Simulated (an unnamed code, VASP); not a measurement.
## Cross-check of WSeS between VASP and the unnamed code

Wanted: the spread between two codes on one cell, functional and k mesh. The cell is taken from a series of runs on this material, whose earlier steps may have relaxed, scaled, displaced or heated it; both programs get it as it stands.

Main program and level: unnamed code; plane waves, with VASP 6.6.1 beside it; PBEsol.

### Step 1. The starting structure

The cell holds 3 atoms: 1 W, 1 S and 1 Se. Its edges and angles: a = 3.335 Å, b = 3.240 Å, c = 30.400 Å, α = 90.0°, β = 90.0°, γ = 121.0°. Vacuum lies along c.

### Step 2. VASP: zone-centre phonons, PBEsol, pair 1

Second derivatives magnify differences that forces hide, and they need a tight electronic threshold.

Lines of VASP's logs that name or quote its potential files are left out.

Input file INCAR:

```
SYSTEM = WSeS
PREC = Accurate
ENCUT = 600
EDIFF = 1E-08
NELM = 120
ISMEAR = 0
SIGMA = 0.01
LREAL = .FALSE.
ALGO = Normal
GGA = PS
NBANDS = 15
LASPH = .TRUE.
LORBIT = 11
LWAVE = .FALSE.
LCHARG = .FALSE.
ISIF = 2
LDIPOL = .TRUE.
IDIPOL = 3
DIPOL = 0.5 0.5 0.328
LVHAR = .TRUE.
IBRION = 8
GGA_COMPAT = .FALSE.
EFERMI = MIDGAP
NELMDL = -8
KPAR = 2
```

Input file POSCAR:

```
WSeS
1.0
    3.3352760672      0.0000000000      0.0000000000
   -1.6676380336      2.7773401950      0.0000000000
    0.0000000000      0.0000000000     30.4000000000
W S Se
1 1 1
Direct
    0.3315806811      0.6631613622      0.3297427123
    0.6676492548      0.3352985097      0.3794013519
    0.6674367307      0.3348734614      0.2744085673
```

Input file KPOINTS:

```
Automatic mesh
0
Gamma
12 12 1
0 0 0
```

Potentials, in the order of the species: W, S and Se (PBE family, release 64).

Started as:

```sh
$ mpirun -np 2 vasp_std
```

Numbers of over 12 decimals in the logs are rounded to 6 here.

The log of the run:

```text
[banner, memory and clock lines left out]
running    2 mpi-ranks, on    1 nodes
 distrk:  each k-point on    1 cores,    2 groups
 distr:  one band on    1 cores,    1 groups

 POSCAR found type information on POSCAR W S Se
 POSCAR found :  3 types and       3 ions
|                                                                             |
|               ----> ADVICE to this user running VASP <----                  |
|                                                                             |
|     You enforced a specific xc type in the INCAR file but a different       |
|     [... a line on the potential file left out ...]
|     I HOPE YOU KNOW WHAT YOU ARE DOING!                                     |
|                                                                             |

 LDA part: xc-table for (Slater+PW92), standard interpolation
 POSCAR, INCAR and KPOINTS ok, starting setup
 FFT: planning ... GRIDC
 FFT: planning ... GRID_SOFT
 FFT: planning ... GRID
 WAVECAR not read
 entering main loop
       N       E                     dE             d eps       ncg     rms          rms(c)
DAV:   1     0.142530090121E+03    0.14253E+03   -0.60309E+03  1290   0.942E+02
DAV:   2    -0.636927343685E+01   -0.14890E+03   -0.13820E+03  2242   0.159E+02
DAV:   3    -0.250548595859E+02   -0.18686E+02   -0.18519E+02  1850   0.724E+01
DAV:   4    -0.254699772889E+02   -0.41512E+00   -0.41319E+00  1714   0.134E+01
DAV:   5    -0.254788604965E+02   -0.88832E-02   -0.88797E-02  1754   0.184E+00
DAV:   6    -0.254792062608E+02   -0.34576E-03   -0.34575E-03  1764   0.377E-01
DAV:   7    -0.254792219977E+02   -0.15737E-04   -0.15736E-04  1819   0.752E-02
DAV:   8    -0.254792228575E+02   -0.85977E-06   -0.85967E-06  1798   0.173E-02    0.248E+01
DAV:   9    -0.244370052872E+02    0.10422E+01   -0.28556E+00  1998   0.124E+01    0.103E+01
DAV:  10    -0.242989831724E+02    0.13802E+00   -0.10724E+00  1724   0.813E+00    0.550E+00
DAV:  11    -0.242193755107E+02    0.79608E-01   -0.16087E-01  1661   0.352E+00    0.747E-01
DAV:  12    -0.242182515768E+02    0.11239E-02   -0.27878E-02  1829   0.114E+00    0.296E-01
DAV:  13    -0.242169157826E+02    0.13358E-02   -0.47929E-03  1801   0.508E-01    0.153E-01
DAV:  14    -0.242168281840E+02    0.87599E-04   -0.44920E-04  1829   0.159E-01    0.793E-02
[...]
DAV:  25    -0.242172975623E+02   -0.30807E-05   -0.80605E-08  1590   0.883E-04    0.358E-04
DAV:  26    -0.242172988588E+02   -0.12966E-05   -0.19556E-08  1497   0.486E-04    0.138E-04
DAV:  27    -0.242172994744E+02   -0.61561E-06   -0.70904E-09  1440   0.255E-04    0.141E-04
DAV:  28    -0.242172996803E+02   -0.20590E-06   -0.91230E-11  1513   0.101E-04    0.774E-05
DAV:  29    -0.242172998958E+02   -0.21548E-06   -0.13674E-09  1241   0.131E-04    0.258E-05
DAV:  30    -0.242172999310E+02   -0.35210E-07    0.41406E-10  1408   0.812E-05    0.533E-05
DAV:  31    -0.242172999418E+02   -0.10820E-07    0.64427E-10  1408   0.279E-05    0.228E-05
DAV:  32    -0.242172999487E+02   -0.68484E-08    0.68009E-10  1268   0.189E-05
   1 F= -.24217300E+02 E0= -.24217300E+02  d E =0.000000E+00
 Linear response reoptimize wavefunctions to high precision
DAV:   1    -0.242172999504E+02   -0.17300E-08    0.69560E-10  1345   0.940E-06
DAV:   2    -0.242172999504E+02    0.27285E-11    0.70294E-10  1373   0.360E-06
 Linear response DOF=           9
 Linear response progress:
  Degree of freedom:   1/  9
       N       E                     dE             d eps       ncg     rms          rms(c)
RMM:   1    -0.114595994096E+00   -0.11460E+00   -0.10241E-01  4095   0.176E+00
RMM:   2    -0.109970301209E+00    0.46257E-02   -0.33279E-03  3463   0.359E-01    0.172E-01
RMM:   3    -0.109475248033E+00    0.49505E-03   -0.29724E-04  3526   0.922E-02    0.103E-01
RMM:   4    -0.109325699854E+00    0.14955E-03   -0.34559E-04  3467   0.110E-01    0.130E-02
RMM:   5    -0.109359786498E+00   -0.34087E-04   -0.53391E-06  3908   0.153E-02    0.360E-03
[...]
RMM:  11    -0.951946335367E-01   -0.59212E-07   -0.65676E-08  4089   0.538E-05    0.589E-06
RMM:  12    -0.951946362840E-01   -0.27473E-08    0.11234E-08  4074   0.492E-05    0.147E-06
 first order change of Fermi-energy  -0.36899E-03
 force on displaced ion       2 direction 1 :  -9.857  -0.002  -0.000
 Linear response progress:
  Degree of freedom:   5/  9
       N       E                     dE             d eps       ncg     rms          rms(c)
RMM:   1    -0.952765205296E-01   -0.95277E-01    0.10545E-02  3093   0.208E+00
RMM:   2    -0.935268902371E-01    0.17496E-02   -0.25133E-03  2072   0.384E-01    0.133E-01
RMM:   3    -0.937052539689E-01   -0.17836E-03   -0.11737E-04  2102   0.692E-02    0.775E-02
RMM:   4    -0.939654669656E-01   -0.26021E-03   -0.73010E-05  2199   0.445E-02    0.141E-02
RMM:   5    -0.939236908414E-01    0.41776E-04   -0.33211E-06  2308   0.106E-02    0.722E-03
RMM:   6    -0.938891490670E-01    0.34542E-04   -0.13355E-06  2231   0.542E-03    0.237E-03
RMM:   7    -0.938890387527E-01    0.11031E-06   -0.63522E-08  2336   0.102E-03    0.152E-03
RMM:   8    -0.938989153672E-01   -0.98766E-05   -0.76340E-08  2133   0.126E-03    0.352E-04
RMM:   9    -0.938978921722E-01    0.10232E-05   -0.61588E-09  2384   0.299E-04    0.163E-04
[...]
RMM:   8    -0.144519192342E+00   -0.90913E-04   -0.22179E-06  2287   0.643E-03    0.240E-03
RMM:   9    -0.144580322023E+00   -0.61130E-04   -0.18615E-06  2226   0.473E-03    0.116E-03
RMM:  10    -0.144633179529E+00   -0.52858E-04   -0.11837E-06  2298   0.340E-03    0.586E-04
RMM:  11    -0.144652017690E+00   -0.18838E-04   -0.52896E-07  2397   0.214E-03    0.310E-04
RMM:  12    -0.144655721828E+00   -0.37041E-05   -0.57442E-07  2433   0.136E-03    0.154E-04
RMM:  13    -0.144661395835E+00   -0.56740E-05   -0.54006E-08  2438   0.966E-04    0.900E-05
RMM:  14    -0.144659772504E+00    0.16233E-05    0.13938E-07  2505   0.561E-04    0.524E-05
[...]
RMM:  19    -0.144656574902E+00    0.13097E-06   -0.11106E-08  2327   0.617E-05    0.329E-06
RMM:  20    -0.144656537003E+00    0.37899E-07    0.45019E-09  2262   0.560E-05    0.119E-06
RMM:  21    -0.144656574325E+00   -0.37322E-07   -0.58782E-08  2235   0.541E-05    0.104E-06
RMM:  22    -0.144656605624E+00   -0.31299E-07   -0.27873E-08  2184   0.524E-05    0.671E-07
RMM:  23    -0.144656660664E+00   -0.55040E-07   -0.20938E-08  2265   0.525E-05    0.481E-07
RMM:  24    -0.144656696960E+00   -0.36296E-07   -0.24112E-08  2068   0.520E-05    0.357E-07
RMM:  25    -0.144656718233E+00   -0.21273E-07   -0.23140E-08  2223   0.521E-05    0.173E-07
RMM:  26    -0.144656723759E+00   -0.55253E-08   -0.21655E-08  2115   0.519E-05    0.719E-08
 first order change of Fermi-energy  -0.42177E+00
 force on displaced ion       2 direction 3 :   0.000  -0.662 -19.046
 Linear response progress:
  Degree of freedom:   7/  9
       N       E                     dE             d eps       ncg     rms          rms(c)
RMM:   1    -0.713587579001E-01   -0.71359E-01    0.41665E-02  5302   0.150E+00
RMM:   2    -0.704608691774E-01    0.89789E-03   -0.18830E-03  3633   0.300E-01    0.964E-02
RMM:   3    -0.705486278468E-01   -0.87759E-04   -0.77334E-05  3682   0.485E-02    0.577E-02
RMM:   4    -0.706992896097E-01   -0.15066E-03   -0.33268E-05  3779   0.331E-02    0.731E-03
RMM:   5    -0.706627513894E-01    0.36538E-04   -0.13609E-06  3841   0.692E-03    0.209E-03
RMM:   6    -0.706525433722E-01    0.10208E-04   -0.12839E-07  4017   0.188E-03    0.590E-04
RMM:   7    -0.706559943701E-01   -0.34510E-05   -0.22466E-08  3832   0.795E-04    0.155E-04
RMM:   8    -0.706555686274E-01    0.42574E-06    0.87368E-09  4096   0.183E-04    0.435E-05
RMM:   9    -0.706553312748E-01    0.23735E-06    0.97131E-09  4103   0.657E-05    0.189E-05
RMM:  10    -0.706551531957E-01    0.17808E-06   -0.19053E-09  3933   0.540E-05    0.360E-06
RMM:  11    -0.706551572452E-01   -0.40495E-08   -0.19657E-08  4159   0.378E-05    0.302E-06
 first order change of Fermi-energy  -0.33677E-03
 force on displaced ion       3 direction 1 :  -8.773  -0.001   0.001
 Linear response progress:
  Degree of freedom:   8/  9
       N       E                     dE             d eps       ncg     rms          rms(c)
RMM:   1    -0.702259719097E-01   -0.70226E-01    0.36969E-02  3031   0.149E+00
RMM:   2    -0.692174490963E-01    0.10085E-02   -0.18206E-03  2103   0.292E-01    0.950E-02
RMM:   3    -0.692975305288E-01   -0.80081E-04   -0.69855E-05  2150   0.458E-02    0.573E-02
RMM:   4    -0.694382969392E-01   -0.14077E-03   -0.31129E-05  2209   0.320E-02    0.776E-03
RMM:   5    -0.694196147371E-01    0.18682E-04   -0.96423E-07  2285   0.648E-03    0.446E-03
RMM:   6    -0.693960046462E-01    0.23610E-04   -0.56904E-07  2184   0.365E-03    0.679E-04
RMM:   7    -0.693961350573E-01   -0.13041E-06   -0.37093E-08  2359   0.664E-04    0.298E-04
RMM:   8    -0.693979847352E-01   -0.18497E-05    0.20875E-09  2157   0.376E-04    0.791E-05
RMM:   9    -0.693977414634E-01    0.24327E-06   -0.73848E-10  2403   0.107E-04    0.251E-05
RMM:  10    -0.693975284106E-01    0.21305E-06    0.42866E-09  2285   0.534E-05    0.915E-06
RMM:  11    -0.693974715284E-01    0.56882E-07    0.23746E-09  2354   0.412E-05    0.238E-06
RMM:  12    -0.693974754882E-01   -0.39598E-08    0.97148E-09  2257   0.355E-05    0.152E-06
 first order change of Fermi-energy   0.33195E-01
 force on displaced ion       3 direction 2 :   0.000  -9.187   0.558
 Linear response progress:
  Degree of freedom:   9/  9
       N       E                     dE             d eps       ncg     rms          rms(c)
RMM:   1    -0.143789714324E+00   -0.14379E+00    0.76603E-02  3664   0.196E+00
RMM:   2    -0.125934024597E+00    0.17856E-01   -0.11106E-02  2240   0.679E-01    0.313E-01
RMM:   3    -0.121631539934E+00    0.43025E-02   -0.12899E-02  2286   0.401E-01    0.222E-01
RMM:   4    -0.120920909104E+00    0.71063E-03   -0.76220E-04  2128   0.138E-01    0.151E-01
RMM:   5    -0.121104287903E+00   -0.18338E-03   -0.49222E-04  2233   0.991E-02    0.404E-02
RMM:   6    -0.121148346012E+00   -0.44058E-04   -0.54056E-05  2238   0.361E-02    0.227E-02
RMM:   7    -0.121302058798E+00   -0.15371E-03   -0.11066E-05  2174   0.178E-02    0.554E-03
RMM:   8    -0.121316519057E+00   -0.14460E-04   -0.56864E-07  2249   0.390E-03    0.318E-03
RMM:   9    -0.121392381425E+00   -0.75862E-04   -0.22396E-06  2220   0.551E-03    0.137E-03
RMM:  10    -0.121448721165E+00   -0.56340E-04   -0.13092E-06  2321   0.381E-03    0.684E-04
RMM:  11    -0.121476735254E+00   -0.28014E-04   -0.73859E-07  2455   0.258E-03    0.346E-04
RMM:  12    -0.121484600039E+00   -0.78648E-05   -0.66300E-07  2491   0.181E-03    0.274E-04
RMM:  13    -0.121487850261E+00   -0.32502E-05    0.29531E-07  2502   0.785E-04    0.118E-04
RMM:  14    -0.121487034486E+00    0.81578E-06    0.24817E-08  2515   0.646E-04    0.618E-05
[...]
RMM:  20    -0.121482856256E+00    0.61031E-07   -0.19873E-08  2329   0.513E-05    0.203E-06
RMM:  21    -0.121482913584E+00   -0.57328E-07   -0.43451E-09  2283   0.472E-05    0.135E-06
RMM:  22    -0.121482987303E+00   -0.73719E-07   -0.29802E-08  2266   0.464E-05    0.130E-06
RMM:  23    -0.121483030260E+00   -0.42957E-07   -0.39236E-08  2328   0.453E-05    0.693E-07
RMM:  24    -0.121483073884E+00   -0.43624E-07   -0.32670E-08  2205   0.448E-05    0.524E-07
RMM:  25    -0.121483085064E+00   -0.11181E-07   -0.28369E-08  2110   0.444E-05    0.398E-07
RMM:  26    -0.121483099618E+00   -0.14553E-07   -0.28862E-08  2054   0.444E-05    0.166E-07
RMM:  27    -0.121483104212E+00   -0.45948E-08   -0.29109E-08  2014   0.443E-05    0.705E-08
 first order change of Fermi-energy  -0.10729E+01
 force on displaced ion       3 direction 3 :  -0.000   0.562 -18.321
 Linear response finished
```

Parts of OUTCAR (step 2):

```text
ion  position               nearest neighbor table
   1  0.332  0.663  0.330-   2 2.40   2 2.43   2 2.43   3 2.51   3 2.54   3 2.54
   2  0.668  0.335  0.379-   1 2.40   1 2.43   1 2.43
   3  0.667  0.335  0.274-   1 2.51   1 2.54   1 2.54

  LATTYP: Found a base centered orthorhombic cell.
 ALAT       =     3.3352760672
 B/A-ratio  =     1.6654334688
 C/A-ratio  =     9.1146877762

 Subroutine GETGRP returns: Found  2 space group operations
 (whereof  2 operations were pure point group operations)

The static configuration has the point symmetry C_1h.

 Found     43 irreducible k-points:

   k-points           NKPTS =     43   k-points in BZ     NKDIM =     43   number of bands    NBANDS=     15

   dimension x,y,z NGX =    28 NGY =   28 NGZ =  250
   dimension x,y,z NGXF=    56 NGYF=   56 NGZF=  500

   ENCUT  =  600.0 eV  44.10 Ry    6.64 a.u.   6.66  6.47 60.72*2*pi/ulx,y,z

   NELECT =      18.0000    total number of electrons

 k-points in reciprocal lattice and weights: Automatic mesh
   0.00000000  0.00000000  0.00000000       0.007
   0.08333333 -0.00000000  0.00000000       0.028
   0.16666667  0.00000000  0.00000000       0.028
   0.25000000  0.00000000  0.00000000       0.028
   0.33333333  0.00000000  0.00000000       0.028
   0.41666667  0.00000000  0.00000000       0.028
   0.50000000  0.00000000  0.00000000       0.014
   0.00000000  0.08333333  0.00000000       0.014
   0.08333333  0.08333333  0.00000000       0.028
[...]
0.16666667  0.41666667  0.00000000       0.014
   0.00000000  0.50000000  0.00000000       0.007

 dipolmoment           0.000000      0.000000      0.034310 electrons x Angstroem

 average (electrostatic) potential at core
       1 -48.7077       2 -94.7203       3 -61.3524

  Total       -2.9131519     -0.7802734     -0.0901942      0.0000000     -0.0003718      0.0000000
  in kB      -16.5744554     -4.4393860     -0.5131625      0.0000000     -0.0021155      0.0000000
  external PRESSURE =      -7.1756680 kB  Pullay stress =       0.0000000 kB

  energy-cutoff  :      600.00
  volume of cell :      281.60
      direct lattice vectors                 reciprocal lattice vectors
     3.335276067  0.000000000  0.000000000     0.299825256  0.180028360  0.000000000
    -1.667638034  2.777340195  0.000000000     0.000000000  0.360056720  0.000000000
     0.000000000  0.000000000 30.400000000     0.000000000  0.000000000  0.032894737

 POSITION                                       TOTAL-FORCE (eV/Angst)
 -----------------------------------------------------------------------------------
      0.00000      1.84182     10.02418        -0.000000     -0.001852      0.011035
      1.66764      0.93124     11.53380         0.000000      0.000832     -0.032212
      1.66764      0.93006      8.34202        -0.000000      0.001020      0.021177
 -----------------------------------------------------------------------------------
    total drift:                                0.000000      0.000197     -0.000099

 Eigenvectors and eigenvalues of the dynamical matrix
 ----------------------------------------------------

   1 f  =   12.916369 THz    81.155937 2PiTHz  430.843680 cm-1    53.417784 meV
             X         Y         Z           dx          dy          dz
      0.000000  1.841825 10.024178    -0.000000   -0.030058   -0.381524
      1.667638  0.931238 11.533801     0.000000    0.074821    0.916057
      1.667638  0.930058  8.342020     0.000000   -0.001681    0.093674

   2 f  =    9.858248 THz    61.941197 2PiTHz  328.835749 cm-1    40.770418 meV
             X         Y         Z           dx          dy          dz
      0.000000  1.841825 10.024178    -0.000000   -0.463713    0.043451
      1.667638  0.931238 11.533801     0.000000    0.868016   -0.063463
      1.667638  0.930058  8.342020    -0.000000    0.154461   -0.041761

   3 f  =    9.609757 THz    60.379882 2PiTHz  320.546981 cm-1    39.742743 meV
             X         Y         Z           dx          dy          dz
      0.000000  1.841825 10.024178     0.461720    0.000000   -0.000000
      1.667638  0.931238 11.533801    -0.874729    0.000000    0.000000
      1.667638  0.930058  8.342020    -0.147185    0.000000    0.000000

   4 f  =    8.463058 THz    53.174960 2PiTHz  282.297219 cm-1    35.000379 meV
             X         Y         Z           dx          dy          dz
      0.000000  1.841825 10.024178    -0.000000   -0.006883    0.397835
      1.667638  0.931238 11.533801    -0.000000   -0.054940    0.259717
      1.667638  0.930058  8.342020     0.000000    0.045767   -0.876992

   5 f  =    6.063627 THz    38.098891 2PiTHz  202.260819 cm-1    25.077134 meV
             X         Y         Z           dx          dy          dz
      0.000000  1.841825 10.024178    -0.000000   -0.400694   -0.025948
      1.667638  0.931238 11.533801    -0.000000   -0.359434    0.001009
      1.667638  0.930058  8.342020     0.000000    0.840362    0.058045

   6 f  =    5.949725 THz    37.383225 2PiTHz  198.461465 cm-1    24.606075 meV
             X         Y         Z           dx          dy          dz
      0.000000  1.841825 10.024178     0.404077   -0.000000   -0.000000
      1.667638  0.931238 11.533801     0.355131   -0.000000    0.000000
      1.667638  0.930058  8.342020    -0.842973    0.000000    0.000000

   7 f/i=    0.000440 THz     0.002766 2PiTHz    0.014686 cm-1     0.001821 meV
             X         Y         Z           dx          dy          dz
      0.000000  1.841825 10.024178     0.789643   -0.000000    0.000000
      1.667638  0.931238 11.533801     0.329744   -0.000000    0.000000
      1.667638  0.930058  8.342020     0.517429   -0.000000   -0.000000

   8 f/i=    0.001479 THz     0.009290 2PiTHz    0.049320 cm-1     0.006115 meV
             X         Y         Z           dx          dy          dz
      0.000000  1.841825 10.024178     0.000000    0.789596   -0.000065
      1.667638  0.931238 11.533801     0.000000    0.329730   -0.000110
      1.667638  0.930058  8.342020     0.000000    0.517510    0.000092

   9 f/i=    0.792637 THz     4.980282 2PiTHz   26.439509 cm-1     3.278080 meV
             X         Y         Z           dx          dy          dz
      0.000000  1.841825 10.024178     0.000000   -0.001289   -0.832830
      1.667638  0.931238 11.533801     0.000000   -0.004060   -0.298929
      1.667638  0.930058  8.342020     0.000000    0.004468   -0.465830

 ELASTIC MODULI CONTR FROM IONIC RELAXATION (kBar)
 Direction    XX          YY          ZZ          XY          YZ          ZX
 --------------------------------------------------------------------------------
 XX         -95.8112    -60.8751   -212.2230     -0.0000      2.6896      0.0000
 YY         -60.8751    -90.1052   -199.6835     -0.0000     -3.3983      0.0000
 ZZ        -212.2230   -199.6835   -552.8469     -0.0000      0.7717      0.0000
 XY          -0.0000     -0.0000     -0.0000     -4.5789     -0.0000      4.7565
 YZ           2.6896     -3.3983      0.7717     -0.0000   -279.6494     -0.0000
 ZX           0.0000      0.0000      0.0000      4.7565     -0.0000   -243.2775
 --------------------------------------------------------------------------------

 vacuum level on the upper side and lower side of the slab         2.507         1.837
```

This run has no spin polarisation, so a moment on W, if there is one, isn't seen. The gap is read on the k-mesh alone, so it is an upper bound where the band edges lie off the mesh. Energies printed during the response cycles are not total energies of the cell. The PAW data sets were made with PBE, which is usual practice but a small mismatch for other functionals. The data set W keeps the semicore shell frozen, which is cheaper and a little less accurate.

### Rerun: the dipole correction in a response run

The input of VASP's phonon run in step 2 combines linear response (IBRION = 8) with the dipole correction (LDIPOL). VASP doesn't warn of that, but in this version the combination can spoil the modes that move atoms along the normal. The modes show it: a free slab can be moved in any direction at no cost, so three of them must be zero, yet only two lie within 10 cm⁻¹ of zero.

The rerun leaves the dipole correction out. Changes to INCAR:

```diff
-LDIPOL = .TRUE.
-IDIPOL = 3
-DIPOL = 0.5 0.5 0.328
-LVHAR = .TRUE.
-KPAR = 2
+KPAR = 8
```

KPAR shares the k points among the ranks. The runs side by side:

| run | LDIPOL |
| --- | --- |
| first run | on |
| rerun | off |
| finite displacements | on |

The modes in cm⁻¹, with imaginary ones negative and each column sorted, so that a row need not be the same vibration throughout:

| no. | first run | rerun | finite displacements |
| --- | --- | --- | --- |
| 1 | -26.4 | 0.0 | 0.0 |
| 2 | 0.0 | 0.0 | 0.0 |
| 3 | 0.0 | 0.0 | 0.0 |
| 4 | 198.5 | 198.5 | 198.5 |
| 5 | 202.3 | 202.2 | 202.2 |
| 6 | 282.3 | 280.3 | 280.2 |
| 7 | 320.5 | 320.6 | 320.5 |
| 8 | 328.8 | 328.6 | 328.6 |
| 9 | 430.8 | 413.7 | 413.7 |

Finite displacements (IBRION = 6) are an independent check, and do work with the dipole correction. Row by row, the rerun and that check differ by at most 0.1 cm⁻¹. The first run was on 2 MPI ranks of Intel Xeon 6975P-C (Granite Rapids), shared host. The new runs used another build of VASP 6.6.1, on 8 MPI ranks of AMD EPYC (Zen 3) in a virtual machine, shared host.

Row by row, the first run and the rerun differ most at no. 1 (-26.4 against 0.0 cm⁻¹) and no. 9 (430.8 against 413.7 cm⁻¹). These values supersede the first ones. Other numbers and conclusions above still rest on the first settings, and may be off too.

(Part 1 of 2 ends here.)

[Lines on the potential files, build, host, timing and source positions are cut from VASP's logs without a mark.]

[Logs are printed without paths, hosts, clocks, repeated set-up lines and the standing remarks that a program may print on its own settings, such as how far it seeks lower states.]

[Hosts, paths, dates, database ids (printed as entryN), source tags and the programs' standing remarks are cut or masked in the printed files.]

[VASP runs that did not converge can be left out without a line of their own.]
